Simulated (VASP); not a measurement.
A run of VASP 6.6.1 is set up as follows.

INCAR

```
PREC = Accurate
ENCUT = 600
EDIFF = 1E-7
ISMEAR = 0
SIGMA = 0.1
LREAL = F
LASPH = T
NELM = 80
ALGO = Normal
ISIF = 3
LWAVE = F
LCHARG = F
GGA = PE
IBRION = 2
NSW = 90
EDIFFG = -0.04
```

Contents of KPOINTS:

```
Automatic mesh
0
Gamma
  9 9 2
```

Contents of POSCAR:

```
Cr
1.0
    2.6071718112      0.0000000000      0.0000000000
   -1.3035859056      2.2578770205      0.0000000000
    0.0000000000      0.0000000000      8.2427905845
Cr
4
Direct
    0.3333333333      0.6666666667      0.3778532147
    0.6666666667      0.3333333333      0.8778532147
    0.6666666667      0.3333333333      0.6221467853
    0.3333333333      0.6666666667      0.1221467853
```

Potentials or basis: VASP PAW PBE potentials, release 64 (Cr_pv).

The run is started by

```bash
$ cat potpaw_PBE.64/Cr_pv/POTCAR > POTCAR
$ mpirun -np 1 vasp_std > vasp.out
```

Problem. Predict the relaxed cell.

Solution. a = 2.607 Å, b = 2.607 Å, c = 8.265 Å, α = 90.00°, β = 90.00°, γ = 120.00°.

Problem. Predict the relaxed volume.

Solution. 12.16 Å³/atom.

Problem. What does it give for the space group after relaxing (to 0.1 Å)?

Solution. P6_3/mmc (No. 194).

Stress tensor (GPa, compression positive):
```
-0.49  0.00  0.00
 0.00 -0.49  0.00
 0.00  0.00 -0.17
```

Caveat: the k points lie up to 0.38 Å⁻¹ apart in the final cell; the highest band isn't always empty, so the run may have too few bands; the run has no spin polarisation. Spin polarisation is off, so any magnetic state and its effect on volume and gap are missing.

Time and hardware: the PBE cell relaxation behind this (4 atoms in its input) took 68 s of wall time on one MPI rank of Intel Xeon Platinum 8488C (Sapphire Rapids). The host was shared with other jobs.

Checking the settings:

There is a warning in the output of the VASP run above:

```
Your highest band is occupied at some k-points! Unless you are
performing a calculation for an insulator or semiconductor, without
unoccupied bands, you have included TOO FEW BANDS!! Please increase
the parameter NBANDS in file INCAR to ensure that the highest band
is unoccupied at all k-points. It is always recommended to include
a few unoccupied bands to accelerate the convergence of
molecular-dynamics runs (even for insulators or semiconductors),
since the presence of unoccupied bands improves wavefunction
prediction and helps to suppress 'band-crossings'.
```

With 28 bands the highest one wasn't always empty. A run without an empty band can't tell whether further states should be occupied, and if they should, its results are off.

So the calculation was run again with this line in the INCAR, and nothing else changed:

```
NBANDS = 40
```

The warning no longer appears.

|  | first run | second run |
| --- | --- | --- |
| relaxed volume per atom (Å³) | 12.16 | 12.16 |
| relaxed length of the first cell vector (Å) | 2.607 | 2.607 |
| relaxed length of the third cell vector (Å) | 8.265 | 8.265 |

Here the values hardly move, which could only be known by checking.

Both runs used VASP 6.6.1, the later one in a build with local bug fixes. The second took 41 s on one core of an Intel Xeon 6975P-C, on a shared host.
